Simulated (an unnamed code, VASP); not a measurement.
# Ge (Germanium) in two plane-wave programs, part 2 of 2

One calculation is typed for both programs; each brings its own data sets. How far apart do they land? The cell is taken from a series of runs on this material, whose earlier steps may have relaxed, scaled, displaced or heated it; both programs get it as it stands.

VASP 6.6.1 and the unnamed code.

So far: Set-up; VASP: G0W0 gap, HSE06 form with 40 % exact exchange, screening 0.2078 1/A with an exact-exchange share of 0.4.

### 3. The unnamed code: G0W0 gap, HSE06 form with 40 % exact exchange, screening 0.2078 1/A with an exact-exchange share of 0.4

Level of this step: the unnamed code beside VASP: G0W0 on Kohn-Sham DFT, plane waves, HSE06 form with 40 % exact exchange, screening 0.2078 1/A (unnamed code).

The unnamed code runs on its PAW soft_1 files.

The same cell, functional and mesh now go to the unnamed code, which takes its cutoff from its data sets.

input.yaml reads:

```yaml
crystal:
  lattice:
    - [0.0, 2.82891, 2.82891]
    - [2.82891, 0.0, 2.82891]
    - [2.82891, 2.82891, 0.0]
  atoms:
    - { symbol: Ge, position: [0.0, 0.0, 0.0] }
    - { symbol: Ge, position: [0.25, 0.25, 0.25] }
kpoints:
  mp_grid: { grid: [6, 6, 6] }
hamiltonian:
  xc:
    exchange: pbe
    correlation: pbe
    exx: { coeff: 0.4, omega: 0.2078 }
  pseudopotentials: { kind: paw, paw: { folder: soft_1 } }
scf:
  occupations: { method: fixed }
gw:
  n_empty_bands: 188
  ecut_chi: 150.0
  qp_bands: [v2, c2]
  qp_kpoints: band_edges
  screening: { model: contour_deformation }
```

On the command line:

```
$ dft run input.yaml --threads 3 --pin off --max-ram 92160MiB --backend cuda --events-out ev --progress --plain --runs-dir out --devices 1 --max-vram 13GiB
```

Numbers of over 12 decimals in the logs are rounded to 6 here.

Output:

```text
GPUs: using 1 of 1 available (devices: 1).
Engine: dft, x86_64-unknown-linux-gnu
Pseudopotentials: kind: paw
Pseudopotential: Ge, paw, valence charge 14, recommended cutoff 420 eV (normal), soft_1/Ge.paw
Functional definition: unnamed
  parameter a_1 = 0.4
  parameter omega_1 = 0.2078/angstrom
  exchange = pbe_x + (-a_1)*pbe_x_sr(omega_1) + a_1*exact_x_sr(omega_1)
  correlation = pbe_c
davidson cushion auto → on  (no smearing: the cushion is to keep the highest requested band from converging to the state above it; pin scf.eigensolver.cushion to override)
device memory: the entry about to start is reckoned to put 0.5 GiB on a device that reports 45.4 GiB free (of which the cap on the GPU budget leaves the run 13.0 GiB)
GPU FFT provider: cuFFT
GPU libraries: cuBLAS 13.8.2, cuFFT 12.4.0, cuSOLVER 12.3.4
Crystal: 2 atoms, lattice volume = 45.278 Å³
Basis set: ecut = 420 eV, 893 PW (Γ)
Bands: 18, of which v1, the nominal top of the filled ones, is band 14 counted from 1 (13 counted from 0)
Symmetry: 48 space group operations
Space group: Fd-3m (ITA 227), of the structure as read, at distance tolerance 3.6e-5 Å
k-points: 16 of 216
Non-local potential: Ge, projectors of the file, l = 0: 2, l = 1: 2, l = 2: 3, l = 3: 1
PAW form: soft (Blöchl's): semilocal exchange-correlation on the pseudo side does not see the compensation charge
PAW frozen core: Ge, regenerated for the run's functional, and the local potential with it (the file was generated under x = pbe(κ = 0.804, μ = 0.219515), c = pbe(β = 0.066725))
PAW one-centre angular grid: Ge, 590 points (default); XC on 64 Gauss nodes
Initial density: superposition of atomic densities (chi_scale 0.1, normalization cell)
Initial wavefunctions: pseudopotential atomic-orbital guess
GPU buffer pool allocated for 19683 grid points (all kernels)
GPU transforms: local potential and band sums: pruned to the plane-wave sphere, on 25×27×27
Functional: x = pbe(κ = 0.804, μ = 0.219515), c = pbe(β = 0.066725), warm-up for x = pbe(κ = 0.804, μ = 0.219515) + 0.4 (exact − pbe) at short range (hse, ω = 0.2078 Å⁻¹), c = pbe(β = 0.066725)
SCF iter   1: F=—  HF=-8589.913614 eV  |F-HF|=—  |Δ(HF+E_count)|=         —  Δρ=3.56e-2  dr2=4.54e-1  ethr=1.00e-1  ⟨swp⟩=4.7  Hψ=839  notcnv=0
preconditioner: auto → none  [insulator: Δε(μ)=0.001 eV  Ē_g=23.323 eV  n_scr=14 (ndim 8)  ℏωp=29.2 eV  f_vac=0.000]
SCF iter   2: F=—  HF=-8589.909852 eV  |F-HF|=—  |Δ(HF+E_count)|=   3.76e-3  Δρ=1.81e-2  dr2=1.00e-1  ethr=1.62e-3  ⟨swp⟩=3.7  Hψ=714  notcnv=0  defer=1
iter 3 solved again at ethr=4.18e-6 eV; its pass at ethr=3.58e-4 eV (dr2=1.17e-3 eV) is discarded
SCF iter   3: F=—  HF=-8589.912487 eV  |F-HF|=—  |Δ(HF+E_count)|=   2.64e-3  Δρ=1.76e-3  dr2=1.20e-3  ethr=4.18e-6  ⟨swp⟩=4.1  Hψ=1648  notcnv=0
SCF iter   4: F=—  HF=-8589.910530 eV  |F-HF|=—  |Δ(HF+E_count)|=   1.96e-3  Δρ=1.34e-3  dr2=2.66e-4  ethr=4.18e-6  ⟨swp⟩=3.9  Hψ=959  notcnv=0
SCF iter   5: F=—  HF=-8589.910613 eV  |F-HF|=—  |Δ(HF+E_count)|=   8.33e-5  Δρ=1.68e-4  dr2=6.00e-6  ethr=9.48e-7  ⟨swp⟩=3.5  Hψ=762  notcnv=0
SCF iter   6: F=—  HF=-8589.910613 eV  |F-HF|=—  |Δ(HF+E_count)|=   3.48e-8  Δρ=2.37e-5  dr2=1.94e-7  ethr=2.14e-8  ⟨swp⟩=3.3  Hψ=827  notcnv=0
SCF iter   7: F=-8589.910613 eV  HF=-8589.910613 eV  |F-HF|=3.90e-9  |Δ(HF+E_count)|=   1.00e-7  Δρ=2.93e-6  dr2=1.63e-9  ethr=6.94e-10  ⟨swp⟩=3.9  Hψ=947  notcnv=0
SCF 1 converged in 7 iterations: F = -8589.910613 eV  dr2 = 1.63e-9
  greatest PAW one-centre occupation: 0.998 electrons in one spin orbital (limit 2), on the Ge atom at site 0 (counted from 0), in its partial waves of l = 2
device memory: the entry about to start is reckoned to put 1.2 GiB on a device that reports 45.6 GiB free (of which the cap on the GPU budget leaves the run 13.0 GiB)
GPU FFT provider: cuFFT
GPU libraries: cuBLAS 13.8.2, cuFFT 12.4.0, cuSOLVER 12.3.4
Initial density: handed on by an earlier stage of this run
Initial wavefunctions: those handed on with the density
GPU buffer pool allocated for 19683 grid points (all kernels)
GPU transforms: local potential and band sums: pruned to the plane-wave sphere, on 25×27×27
Functional: x = pbe(κ = 0.804, μ = 0.219515) + 0.4 (exact − pbe) at short range (hse, ω = 0.2078 Å⁻¹), c = pbe(β = 0.066725)
Exchange kernel: α = 0.4000, screened, ω = 0.2078 Å⁻¹, Wigner–Seitz truncation, v(0) = 1047.3371 eV·Å³, q-mesh 6×6×6, nearest image of the exchange supercell L = 24.00 Å, pair-density grid 20×20×20, without the augmentation charges, whose exchange is taken in its separable form by FFT convolution over the k-point mesh (sized by the pseudopotential files, 24×24×24 at the most), smooth part of the exact exchange by density-matrix convolution in up to 2.45 GiB of GPU memory as planned if the GPU has room (build and FFT work areas not counted)
Frozen-core exchange: fock
iter 1 solved again at ethr=4.31e-5 eV; its pass at ethr=1.00e-1 eV (dr2=1.21e-2 eV) is discarded
[...]
Frozen-core exchange: fock
SCF iter   1: F=—  HF=-8592.871206 eV  |F-HF|=—  |Δ(HF+E_count)|=         —  Δρ=2.53e-4  dr2=1.21e-5  ethr=8.33e-6  ⟨swp⟩=2.8  Hψ=663  notcnv=0
preconditioner: auto → none  [insulator: Δε(μ)=1.234 eV  Ē_g=28.585 eV  n_scr=14 (ndim 8)  ℏωp=29.2 eV  f_vac=0.073]
[...]
NSCF: frozen V_eff on 1 k-points
device memory: the entry about to start is reckoned to put 0.3 GiB on a device that reports 41.5 GiB free (of which the cap on the GPU budget leaves the run 13.0 GiB)
NSCF: frozen V_eff on 1 k-points
hybrid SCF converged: 2 outer / 10 inner (+7 warm-up), last move |dexx| = 1.11e-5 eV, tail = 5.99e-7 eV
Stability not checked: this state was not tested for a lower state beside it, because the functional holds exact exchange (a hybrid, or Hartree-Fock), whose exchange loop this test does not read (fock_operator; see scf.lower_state_search)
Free energy (F): -8592.871213 eV
Frozen-core exchange: fock
Harris-Foulkes:  -8592.871213 eV  (|F-HF|=5.95e-8)
Internal energy: -8592.871213 eV  (E = F + TS)
E sigma→0 (E₀):  -8592.871213 eV
Fermi energy:    8.011531 eV
--- Per-component energies (eV) ---
  E_band       = -422.070922
  E_kinetic    = 183.047457
  E_local      = -4502.055189  (includes V_loc(G=0)·N_el)
  E_nonlocal   = 433.471779
  E_hartree    = 2152.214517
  E_xc         = -99.004032
  E_vxc        = -89.431497  (∫ρ·V_xc dr)
  E_exx        = -174.870833  (= α·E_x^exact, valence–valence)
  E_paw        = -3897.339061  (= ΣΔE_a)
  E_vpaw       = -401.798046  (= ΣTr[D̂ρ^β])
  E_aug_tail   = 0.000040  (compensation charges beyond the density's cutoff)
  E_ewald      = -2687.134708
  E_core_change = -1.201183  (= ΣΔE_core)
  E_smearing   = -0.000000  (= −TS)
  E_closure    = -0.000000  (closes the sum)
  Σ components = -8592.871213   (vs F -8592.871213, Δ=-1.82e-12)
--- Band table (eV; the first three rows and the last of 16) ---
  k-point 0: bands = [... 10 lower, -6.7707, 8.0115, 8.0115, 8.0115, 9.4614, 11.6507]
  k-point 1: bands = [... 10 lower, -6.3756, 4.6827, 7.4499, 7.4499, 10.1399, 12.4069]
  k-point 2: bands = [... 10 lower, -5.2743, 1.1450, 6.7063, 6.7063, 9.5032, 12.9703]
  k-point 15: bands = [... 10 lower, -2.0696, -2.0696, 3.7801, 3.7801, 11.7809, 11.7809]
  guard bands above this table: 2 of the run's 18 bands. The solve was not asked for them (output.publish_guard_bands: true or output.eigenvalues: true publishes all)
--- G₀W₀: contour deformation, 7 samples at zero and on the imaginary axis and 2 off it, 216 q-points, 188 empty bands' worth ---
  eigenvalues of the whole cell's RPA ε∞ on this k-mesh (on a slab, of 1 + 4πα/V) = 15.7385, 15.7385, 15.7385; static W/v taken at q = 0 is 0.063538
  bands read: the sum over 202 bands ends inside a degenerate multiplet in 2 slots, whose members it reads at an even weight; the widest, k=0: bands 202 to 204 (counted from 1) at 1/3 each
  gw.qp_kpoints: band_edges: 9 of 16 stored k-points solved, in 1 pass; an edge of the gap read off the rows below is read off those points alone
    valence top: of the k-points left out ik 8 came nearest to being solved in a further pass, in band 14 (counted from 1, as in the quasiparticle table): it holds the edge there only if its correction is more favourable than any solved in that band by at least 0.535 eV; those differ by 0.235 eV
    conduction bottom: of the k-points left out ik 10 came nearest to being solved in a further pass, in band 15 (counted from 1, as in the quasiparticle table): it holds the edge there only if its correction is more favourable than any solved in that band by at least 0.570 eV; those differ by 0.142 eV
    ik  band        ε_KS         Σx   Σc(E_QP)       V_xc       Z   E_QP_lin       E_QP  E_QP is
     0    13      8.0115   -15.4411     0.5913   -14.7326  0.8032     7.8941     7.8943  root
     0    14      8.0115   -15.4411     0.5913   -14.7326  0.8032     7.8941     7.8943  root
     0    15      9.4614   -12.2656    -3.9007   -15.9470  0.8040     9.2425     9.2420  root
     0    16     11.6507    -8.0490    -3.9415   -11.6910  0.7945    11.3523    11.3512  root
     1    13      7.4499   -15.2059     0.6977   -14.4121  0.8002     7.3536     7.3537  root
     1    14      7.4499   -15.2059     0.6977   -14.4121  0.8002     7.3536     7.3537  root
     1    15     10.1399    -9.8664    -3.8119   -13.4271  0.8031     9.8894     9.8887  root
     1    16     12.4069    -8.1275    -4.1154   -11.9050  0.7880    12.0706    12.0689  root
     2    13      6.7063   -15.2145     0.9392   -14.2175  0.7953     6.6485     6.6486  root
     2    14      6.7063   -15.2145     0.9392   -14.2175  0.7953     6.6485     6.6486  root
     2    15      9.5032    -9.5855    -3.6704   -13.0169  0.8066     9.2648     9.2643  root
     2    16     12.9703    -7.4554    -4.2692   -11.3509  0.7843    12.5988    12.5966  root
     3    13      6.4240   -15.2575     1.0377   -14.1797  0.7933     6.3839     6.3839  root
     3    14      6.4240   -15.2575     1.0377   -14.1797  0.7933     6.3839     6.3839  root
     3    15      9.2487    -9.6478    -3.6197   -13.0365  0.8076     9.0182     9.0176  root
     3    16     12.9065    -7.1016    -4.2409   -10.9705  0.7870    12.5366    12.5345  root
     4    13      6.5955   -14.9064     0.9076   -13.9403  0.7949     6.5370     6.5371  root
     4    14      6.5955   -14.9064     0.9076   -13.9403  0.7949     6.5370     6.5371  root
     4    15     10.5455    -7.5292    -3.7288   -10.9702  0.8037    10.2586    10.2577  root
     4    16     12.0835   -10.2626    -4.2094   -14.1458  0.7900    11.7587    11.7573  root
     6    13      4.5784   -14.8825     1.4393   -13.4943  0.7754     4.6296     4.6296  root
     6    14      5.7863   -15.0752     1.2068   -13.8609  0.7880     5.7788     5.7788  root
     6    15     10.6686    -8.3939    -3.8275   -11.9326  0.8028    10.3807    10.3797  root
     6    16     13.0261    -7.6167    -4.3480   -11.5620  0.7835    12.6259    12.6235  root
[...]
12    13      4.4965   -15.0164     1.6235   -13.4732  0.7735     4.5767     4.5768  root
    12    14      4.4965   -15.0164     1.6235   -13.4732  0.7735     4.5767     4.5768  root
    12    15      9.6159    -6.9986    -3.6312   -10.3463  0.8103     9.3333     9.3324  root
    12    16      9.6159    -6.9986    -3.6312   -10.3463  0.8103     9.3333     9.3324  root
    15    13      3.7801   -14.5607     1.7885   -12.8901  0.7635     3.8977     3.8981  root
    15    14      3.7801   -14.5607     1.7885   -12.8901  0.7635     3.8977     3.8981  root
    15    15     11.7809    -7.2248    -4.0817   -10.9451  0.7957    11.4213    11.4194  root
    15    16     11.7809    -7.2248    -4.0817   -10.9451  0.7957    11.4213    11.4194  root
```

Elapsed: 84 s, on 1 × NVIDIA H100 80GB HBM3 (shared by up to 6 runs) with 3 threads of AMD EPYC 7R13 (Zen 3), shared host; peak memory 1.5 GiB.

The column dr2 measures how far the density is from self-consistency, as an energy; F and HF (Harris–Foulkes) agree once it is small.

### 4. Side by side

Known differences besides the potentials themselves: exact exchange at q = 0 is treated differently, which shows on coarse meshes; VASP keeps PBE cores, the unnamed code makes them for the functional; fixed occupations in the unnamed code, narrow Gaussian smearing in VASP; the cutoff is 420 eV in the unnamed code and 400 eV in VASP; the unnamed code integrates over frequency by contour deformation, VASP on a grid of NOMEGA points; the unnamed code's G0W0 levels solve the quasiparticle equation, VASP's are linearised. Total energies have different zeros and are not compared.

Compared:

```tsv
quantity	unnamed code	VASP	difference
G0W0 gap on the mesh (eV)	1.12	1.25	-0.12
Kohn-Sham gap under it (eV)	1.24	1.25	-0.01
```

### 5. Outcome

```
difference in G0W0 gap on the mesh (G0W0 gap, HSE06 form with 40 % exact exchange, screening 0.2078 1/A with an exact-exchange share of 0.4) : -0.12 eV
```

What this shows: The difference in G0W0 gap on the mesh is -0.12 eV (G0W0 gap, HSE06 form with 40 % exact exchange, screening 0.2078 1/A with an exact-exchange share of 0.4). How closely two codes agree says nothing of how well the functional describes the real material.

[Lines on the potential files, build, host, timing and source positions are cut from VASP's logs without a mark.]

[Logs are printed without paths, hosts, clocks, repeated set-up lines and the standing remarks that a program may print on its own settings, such as how far it seeks lower states.]

[Hosts, paths, dates, database ids (printed as entryN), source tags and the programs' standing remarks are cut or masked in the printed files.]
